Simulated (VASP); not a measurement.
## Dielectric function of GaAs

Aim: the dielectric function of GaAs for independent particles, and its static limit with local fields. The cell is of the zinc-blende type, one of the forms listed for this formula. Left out of this account: 1 further run (dielectric: left out by a picked rule on small gaps (direct gap under 1 eV, or under 0.5 eV with spin-orbit coupling)). The start is a cell from a database of measured crystal structures.

Calculated with VASP 6.6.1; PBE; plane waves and PAW (As, Ga_d), in the first sound run; inputs show where later runs differ.

**Measured values to reproduce.**

“Evidence of valence band perturbations in GaAsN/GaAs(001): A combined variable-angle spectroscopic ellipsometry and modulated photoreflectance investigation” (2008, arxiv:0805.2212) reports for GaAs, zincblende, by modulated photoreflectance, low-field lineshape fit (semi-insulating GaAs(001) reference substrate, 300 K): band gap (direct gap E0 at Gamma from PR) 1.418 ± 0.005 eV.

## (1) Set-up

The structure is cubic, space group F-43m (No. 216). The conventional cell has a = 5.654 Å, b = 5.654 Å, c = 5.654 Å, α = 90.00°, β = 90.00°, γ = 90.00°. As has 4 Ga at 2.45 Å nearest. Nearest to Ga lie 4 As at 2.45 Å. Farther neighbours are not listed.

Structure file:

```cif
data_structure
_symmetry_space_group_name_H-M 'P 1'
_symmetry_Int_Tables_number 1
_cell_length_a 3.9978
_cell_length_b 3.9978
_cell_length_c 3.9978
_cell_angle_alpha 60.000
_cell_angle_beta 60.000
_cell_angle_gamma 60.000
_cell_volume 45.18
loop_
_atom_site_label
_atom_site_type_symbol
_atom_site_fract_x
_atom_site_fract_y
_atom_site_fract_z
_atom_site_occupancy
As1 As 0.75000 0.75000 0.75000 1
Ga2 Ga 0.00000 0.00000 0.00000 1
```

## (2) Ground state

The ground state comes first.

The input, INCAR:

```
SYSTEM = GaAs
PREC = Accurate
ENCUT = 400
EDIFF = 1E-07
NELM = 100
ISMEAR = 0
SIGMA = 0.05
LREAL = .FALSE.
ALGO = Normal
GGA = PE
NBANDS = 15
LORBIT = 11
LWAVE = .FALSE.
LCHARG = .FALSE.
KPAR = 4
```

The input, POSCAR:

```
GaAs
1.0
    0.0000000000      2.8268500000      2.8268500000
    2.8268500000      0.0000000000      2.8268500000
    2.8268500000      2.8268500000      0.0000000000
As Ga
1 1
Direct
    0.7500000000      0.7500000000      0.7500000000
    0.0000000000      0.0000000000      0.0000000000
```

The input, KPOINTS:

```
Automatic mesh
0
Gamma
7 7 7
0 0 0
```

Potentials, in the order of the species: As and Ga_d (PBE family, release 64).

Run with:

```bash
mpirun -np 4 vasp_std
```

Log:

```text
[banner, memory and clock lines left out]
running    4 mpi-ranks, on    1 nodes
 distrk:  each k-point on    1 cores,    4 groups
 distr:  one band on    1 cores,    1 groups

 POSCAR found type information on POSCAR AsGa
 POSCAR found :  2 types and       2 ions
 LDA part: xc-table for (Slater+PW92), standard interpolation
 POSCAR, INCAR and KPOINTS ok, starting setup
 FFT: planning ... GRIDC
 FFT: planning ... GRID_SOFT
 FFT: planning ... GRID
 WAVECAR not read
 entering main loop
       N       E                     dE             d eps       ncg     rms          rms(c)
DAV:   1     0.804752177144E+02    0.80475E+02   -0.80875E+03   600   0.144E+03
DAV:   2    -0.234686075199E+01   -0.82822E+02   -0.79728E+02   677   0.300E+02
DAV:   3    -0.831392052565E+01   -0.59671E+01   -0.59512E+01   740   0.657E+01
DAV:   4    -0.840031718374E+01   -0.86397E-01   -0.86388E-01   677   0.910E+00
DAV:   5    -0.840160932059E+01   -0.12921E-02   -0.12921E-02   796   0.101E+00    0.291E+00
DAV:   6    -0.825537214547E+01    0.14624E+00   -0.22488E-01   893   0.834E+00    0.175E+00
DAV:   7    -0.823568026018E+01    0.19692E-01   -0.65838E-02   757   0.193E+00    0.566E-01
DAV:   8    -0.823653301112E+01   -0.85275E-03   -0.10552E-02   712   0.123E+00    0.106E-01
DAV:   9    -0.823692264425E+01   -0.38963E-03   -0.97091E-04   684   0.385E-01    0.509E-02
DAV:  10    -0.823698991554E+01   -0.67271E-04   -0.72953E-05   779   0.924E-02    0.276E-02
DAV:  11    -0.823704104908E+01   -0.51134E-04   -0.72984E-05   649   0.672E-02    0.294E-03
DAV:  12    -0.823704137498E+01   -0.32591E-06   -0.12628E-06   761   0.165E-02    0.134E-03
DAV:  13    -0.823704168622E+01   -0.31123E-06   -0.49655E-07   719   0.486E-03    0.627E-04
DAV:  14    -0.823704167525E+01    0.10963E-07   -0.72163E-09   517   0.966E-04
   1 F= -.82370417E+01 E0= -.82370417E+01  d E =-.604306E-12
```

Run time: 3.4 s. Hardware: 4 MPI ranks of Intel Xeon 6975P-C (Granite Rapids), shared host; peak memory 0.57 GiB.

The logs omit lines about the potential files and the build; timing stands in the text.

From OUTCAR (step 2):

```text
ion  position               nearest neighbor table
   1  0.750  0.750  0.750-   2 2.45   2 2.45   2 2.45   2 2.45
   2  0.000  0.000  0.000-   1 2.45   1 2.45   1 2.45   1 2.45

  LATTYP: Found a face centered cubic cell.
 ALAT       =     5.6537000000

 Subroutine GETGRP returns: Found 24 space group operations
 (whereof 24 operations were pure point group operations)

The static configuration has the point symmetry T_d .

 Found     20 irreducible k-points:

   k-points           NKPTS =     20   k-points in BZ     NKDIM =     20   number of bands    NBANDS=     15

   dimension x,y,z NGX =    28 NGY =   28 NGZ =   28
   dimension x,y,z NGXF=    56 NGYF=   56 NGZF=   56

   ENCUT  =  400.0 eV  29.40 Ry    5.42 a.u.   6.52  6.52  6.52*2*pi/ulx,y,z

   NELECT =      18.0000    total number of electrons

 k-points in reciprocal lattice and weights: Automatic mesh
   0.00000000  0.00000000  0.00000000       0.003
   0.14285714  0.00000000  0.00000000       0.023
   0.28571429  0.00000000  0.00000000       0.023
   0.42857143  0.00000000  0.00000000       0.023
   0.14285714  0.14285714  0.00000000       0.017
   0.28571429  0.14285714  0.00000000       0.070
   0.42857143  0.14285714  0.00000000       0.070
  -0.42857143  0.14285714  0.00000000       0.070
  -0.28571429  0.14285714  0.00000000       0.070
[...]
-0.42857143  0.42857143  0.14285714       0.070
  -0.28571429  0.42857143  0.14285714       0.070

 average (electrostatic) potential at core
       1 -50.3205       2 -66.3917

 E-fermi :   4.1590

 k-point     1 :       0.0000    0.0000    0.0000
  band No.  band energies     occupation
    ...
      5     -10.7987      2.00000
      6      -8.7919      2.00000
      7       3.9363      2.00000
      8       3.9363      2.00000
      9       3.9363      2.00000
     10       4.4524      0.00000
     11       7.6579      0.00000
     12       7.6579      0.00000
     13       7.6579      0.00000
     14      11.5203      0.00000
    ...

 k-point     2 :       0.1429    0.0000    0.0000
  band No.  band energies     occupation
    ...
      5     -10.7985      2.00000
      6      -8.5545      2.00000
      7       1.6497      2.00000
      8       3.6395      2.00000
      9       3.6395      2.00000
     10       5.5614      0.00000
     11       8.0910      0.00000
     12       8.0910      0.00000
     13       8.3159      0.00000
     14      12.6550      0.00000
    ...

 k-point     3 :       0.2857    0.0000    0.0000
  band No.  band energies     occupation
    ...
      5     -10.7976      2.00000
      6      -7.9096      2.00000
      7      -0.7659      2.00000
      8       3.1416      2.00000
      9       3.1416      2.00000
     10       5.2763      0.00000
     11       8.5930      0.00000
     12       8.5931      0.00000
     13      10.4731      0.00000
     14      12.7641      0.00000
    ...

  Total        0.9229713      0.9229713      0.9229713      0.0000000      0.0000000     -0.0000000
  in kB       32.7310927     32.7310927     32.7310927      0.0000000      0.0000000     -0.0000000
  external PRESSURE =      32.7310927 kB  Pullay stress =       0.0000000 kB

  energy-cutoff  :      400.00
  volume of cell :       45.18
      direct lattice vectors                 reciprocal lattice vectors
     0.000000000  2.826850000  2.826850000    -0.176875321  0.176875321  0.176875321
     2.826850000  0.000000000  2.826850000     0.176875321 -0.176875321  0.176875321
     2.826850000  2.826850000  0.000000000     0.176875321  0.176875321 -0.176875321

 POSITION                                       TOTAL-FORCE (eV/Angst)
 -----------------------------------------------------------------------------------
      4.24027      4.24027      4.24027        -0.000000     -0.000000     -0.000000
      0.00000      0.00000      0.00000         0.000000      0.000000      0.000000
 -----------------------------------------------------------------------------------
    total drift:                               -0.000003     -0.000003     -0.000002

  FREE ENERGIE OF THE ION-ELECTRON SYSTEM (eV)
  ---------------------------------------------------
  free  energy   TOTEN  =        -8.2370416753 eV

  energy  without entropy=       -8.2370416753  energy(sigma->0) =       -8.23704168

 total charge
# of ion       s       p       d       tot
------------------------------------------
    1        1.208   1.602   0.031   2.841
    2        0.881   0.804   9.994  11.679
--------------------------------------------------
tot          2.089   2.405  10.026  14.520

[... 3 further parts left out ...]
```

The gap is read on the k-mesh alone, so it is an upper bound where the band edges lie off the mesh.

This step gave:

```
free energy (TOTEN)            : -8.237 eV
Fermi energy                   : 4.159 eV
pressure                       : 3.273 GPa
gap on the k-mesh              : 0.5161 eV
least direct gap on the k-mesh : 0.5161 eV
```

The cell has a gap of 0.516 eV on this mesh and a pressure of +3.3 GPa, which holds the misfit of the given cell and coordinates with this functional, and any error of cutoff, mesh and data sets. Spin-orbit coupling is left out, which can shift or reorder these edges.

## (3) Spectrum

LOPTICS sums the direct transitions; the mesh is finer and NBANDS larger than for the ground state.

Changes to INCAR since step 2:

```diff
@@ -10,4 +10,3 @@
 GGA = PE
-NBANDS = 15
-LORBIT = 11
+NBANDS = 32
 LWAVE = .FALSE.
@@ -15 +14,4 @@
 KPAR = 4
+LOPTICS = .TRUE.
+NEDOS = 2000
+CSHIFT = 0.15
```

POSCAR is that of step 2.

The input, KPOINTS:

```
Automatic mesh
0
Gamma
11 11 11
0 0 0
```

Run with:

```bash
mpirun -np 4 vasp_std
```

Log:

```text
[... set-up lines as in an earlier step ...]
 entering main loop
       N       E                     dE             d eps       ncg     rms          rms(c)
DAV:   1     0.116893821938E+03    0.11689E+03   -0.60998E+03  4584   0.671E+02
DAV:   2     0.452362545584E+01   -0.11237E+03   -0.10048E+03  3784   0.246E+02
DAV:   3    -0.816852177569E+01   -0.12692E+02   -0.12555E+02  4312   0.487E+01
DAV:   4    -0.840798636064E+01   -0.23946E+00   -0.23938E+00  4192   0.705E+00
DAV:   5    -0.840940352874E+01   -0.14172E-02   -0.14171E-02  4344   0.545E-01    0.290E+00
DAV:   6    -0.826546402182E+01    0.14394E+00   -0.90623E-02  5392   0.389E+00    0.175E+00
DAV:   7    -0.824575521724E+01    0.19709E-01   -0.37568E-02  4360   0.884E-01    0.581E-01
DAV:   8    -0.824674113497E+01   -0.98592E-03   -0.73233E-03  4208   0.514E-01    0.105E-01
DAV:   9    -0.824714478549E+01   -0.40365E-03   -0.66463E-04  4352   0.170E-01    0.601E-02
DAV:  10    -0.824719501099E+01   -0.50225E-04   -0.31648E-05  4320   0.287E-02    0.337E-02
DAV:  11    -0.824724488000E+01   -0.49869E-04   -0.41916E-05  4184   0.248E-02    0.250E-03
DAV:  12    -0.824724545782E+01   -0.57782E-06   -0.65702E-07  4544   0.327E-03    0.128E-03
DAV:  13    -0.824724568121E+01   -0.22339E-06   -0.22486E-07  4248   0.159E-03    0.641E-04
DAV:  14    -0.824724570534E+01   -0.24126E-07   -0.32724E-09  2920   0.299E-04
   1 F= -.82472457E+01 E0= -.82472457E+01  d E =-.434558E-11
 optical routines
 imaginary and real dielectric function
 recalculating local potential from charge density
 direction            1
 direction            2
 direction            3
```

Run time: 8.2 s. Hardware: 4 MPI ranks; peak memory 0.85 GiB; 31 s of CPU time.

Parts of OUTCAR (step 3):

```text
The static configuration has the point symmetry T_d .

 Found     56 irreducible k-points:

   k-points           NKPTS =     56   k-points in BZ     NKDIM =     56   number of bands    NBANDS=     32

   NELECT =      18.0000    total number of electrons

 E-fermi :   4.1349

 k-point     1 :       0.0000    0.0000    0.0000
  band No.  band energies     occupation
    ...
      5     -10.7965      2.00000
      6      -8.7961      2.00000
      7       3.9318      2.00000
      8       3.9318      2.00000
      9       3.9318      2.00000
     10       4.4492      0.00000
     11       7.6568      0.00000
     12       7.6568      0.00000
     13       7.6568      0.00000
     14      11.5171      0.00000
    ...

 k-point     2 :       0.0909    0.0000    0.0000
  band No.  band energies     occupation
    ...
      5     -10.7964      2.00000
      6      -8.6988      2.00000
      7       2.5831      2.00000
      8       3.7982      2.00000
      9       3.7982      2.00000
     10       5.3480      0.00000
     11       7.8551      0.00000
     12       7.8551      0.00000
     13       7.8558      0.00000
     14      12.0620      0.00000
    ...

  Total        0.9321994      0.9321994      0.9321994      0.0000000      0.0000000      0.0000000
  in kB       33.0583443     33.0583443     33.0583443      0.0000000      0.0000000      0.0000000
  external PRESSURE =      33.0583443 kB  Pullay stress =       0.0000000 kB

 POSITION                                       TOTAL-FORCE (eV/Angst)
 -----------------------------------------------------------------------------------
      4.24027      4.24027      4.24027         0.000000      0.000000      0.000000
      0.00000      0.00000      0.00000        -0.000000     -0.000000     -0.000000
 -----------------------------------------------------------------------------------
    total drift:                               -0.000003     -0.000003     -0.000002

  FREE ENERGIE OF THE ION-ELECTRON SYSTEM (eV)
  ---------------------------------------------------
  free  energy   TOTEN  =        -8.2472457053 eV

  energy  without entropy=       -8.2472457053  energy(sigma->0) =       -8.24724571

 plasma frequency squared (from intraband transitions) (eV^2)
  --------------------------------------------------------------------------------------
       0.000       0.000       0.000
       0.000       0.000      -0.000
       0.000       0.000       0.000

[... 6 parts as in an earlier step ...]

[... 6 further parts left out ...]
```

These are independent-particle spectra without excitons or local fields, and fine structure depends on the mesh and on CSHIFT.

This step gave:

```
free energy (TOTEN)            : -8.247 eV
Fermi energy                   : 4.135 eV
pressure                       : 3.306 GPa
gap on the k-mesh              : 0.5174 eV
least direct gap on the k-mesh : 0.5174 eV
```

The imaginary dielectric function, xx has structure finer than the step of the table below, so its rows give means over 1 eV, whole bins alone (the curve runs from 0 to 25.0 eV). Peaks (eV: height): 0.5: 9.09, 2.1: 16.8, 4.1: 27.9, 4.9: 19.1.

Absorption under the direct gap is the tail of the CSHIFT broadening, and fine structure depends on the mesh. Imaginary dielectric function, xx against photon energy; means over each step:

photon energy (eV), imaginary dielectric function, xx and a bar:
```
        1        3.5 #####
        2        9.5 ###############
        3       11.3 #################
        4       19.4 ##############################
        5       13.9 #####################
        6        7.2 ###########
        7        4.6 #######
        8        2.5 ####
        9        2.0 ###
       10        1.2 ##
       11        0.9 #
       12        0.6 #
       13        0.5 #
       14        0.4 
       15        0.3 
       16        0.3 
       17        0.2 
       18        0.2 
       19        0.2 
       20        0.2 
       21        0.2 
       22        0.1 
       23        0.1 
       24        0.1
```

Table of real dielectric function, xx by photon energy:

photon energy (eV), real dielectric function, xx and a bar from the least value:
```
        0       19.2 ############################
        1       14.1 ######################
        2       20.9 ##############################
        3       11.6 ###################
        4        9.9 ##################
        5       -5.6 
        6       -5.5 
        7       -5.0 #
        8       -3.0 ###
        9       -2.3 ####
       10       -1.8 ####
       11       -1.4 #####
       12       -1.0 #####
       13       -0.6 ######
       14       -0.4 ######
       15       -0.1 ######
       16        0.0 ######
       17        0.1 #######
       18        0.2 #######
       19        0.3 #######
       20        0.3 #######
       21        0.4 #######
       22        0.5 #######
       23        0.5 #######
       24        0.5 #######
```

## Correction: too coarse a k mesh for the spectrum

The spectrum of the optics run in step 3 comes from an 11×11×11 mesh. Its lowest transition, of 0.52 eV at (0, 0, 0), stands for the whole share of the zone that belongs to that point, though the bands part quickly away from it. Low transitions weigh most, so that one point makes a false peak at the gap and raises the static constant. VASP doesn't warn of that.

Below, "first run" is the optics run in step 3. The reruns have denser meshes. Changes from the first run's INCAR to the rerun's:

```diff
-KPAR = 4
```

The rerun's KPOINTS:

```
Automatic mesh
0
Gamma
44 44 44
0 0 0
```

KPAR sets how the ranks divide the work, and VASP may round the number of bands up to suit it. Started by `mpirun -np 8 vasp_std`, the last run ends with:

```text
DAV:  12    -0.824792939356E+01   -0.57051E-06   -0.65152E-07178704   0.327E-03    0.128E-03
DAV:  13    -0.824792961846E+01   -0.22490E-06   -0.22697E-07162232   0.160E-03    0.644E-04
DAV:  14    -0.824792964212E+01   -0.23663E-07   -0.32347E-09113816   0.299E-04
   1 F= -.82479296E+01 E0= -.82479296E+01  d E =-.132487E-10
 optical routines
 imaginary and real dielectric function
 recalculating local potential from charge density
 direction            1
 direction            2
 direction            3
```

The runs side by side:

| run | k mesh | ε1(0) xx | mean ε2 from 0 to 1 eV | strongest peak of ε2 (eV) | wall time |
| --- | --- | --- | --- | --- | --- |
| first run | 11×11×11 | 19.2 | 3.73 | 4.12 | 8.2 s on 4 ranks |
| the same again | 11×11×11 | 19.2 | 3.73 | 4.12 | 16 s on 4 ranks |
| test | 18×18×18 | 15.0 | 1.21 | 4.24 | 58 s on 4 ranks |
| test | 26×26×26 | 14.3 | 0.86 | 4.24 | 2.1 min on 2 ranks |
| test | 34×34×34 | 14.1 | 0.77 | 4.24 | 4.1 min on 4 ranks |
| rerun | 44×44×44 | 14.1 | 0.75 | 4.24 | 5.3 min on 8 ranks |

The last two rows agree within 0.01 eV and 0.1 in the columns without a unit, so the tabulated values have converged to about that. The first run was on 4 MPI ranks of Intel Xeon 6975P-C (Granite Rapids), shared host. The later ones used another build of VASP 6.6.1, on AMD EPYC (Zen 3 and Zen 4) in virtual machines on shared hosts, so their times compare only roughly.

ε1(0) xx goes from 19.2 to 14.1 (-26.4 %) and the mean ε2 from 0 to 1 eV goes from 3.73 to 0.75. The first spectrum's peak at the gap came from the mesh, and its static constant and anything derived from it at low energy, such as the refractive index, don't hold.

[end of part 1 of 2]

[Lines on the potential files, build, host, timing and source positions are cut from VASP's logs without a mark.]

[Logs are printed without paths, hosts, clocks, repeated set-up lines and the standing remarks that a program may print on its own settings, such as how far it seeks lower states.]

[Hosts, paths, dates, database ids (printed as entryN), source tags and the programs' standing remarks are cut or masked in the printed files.]
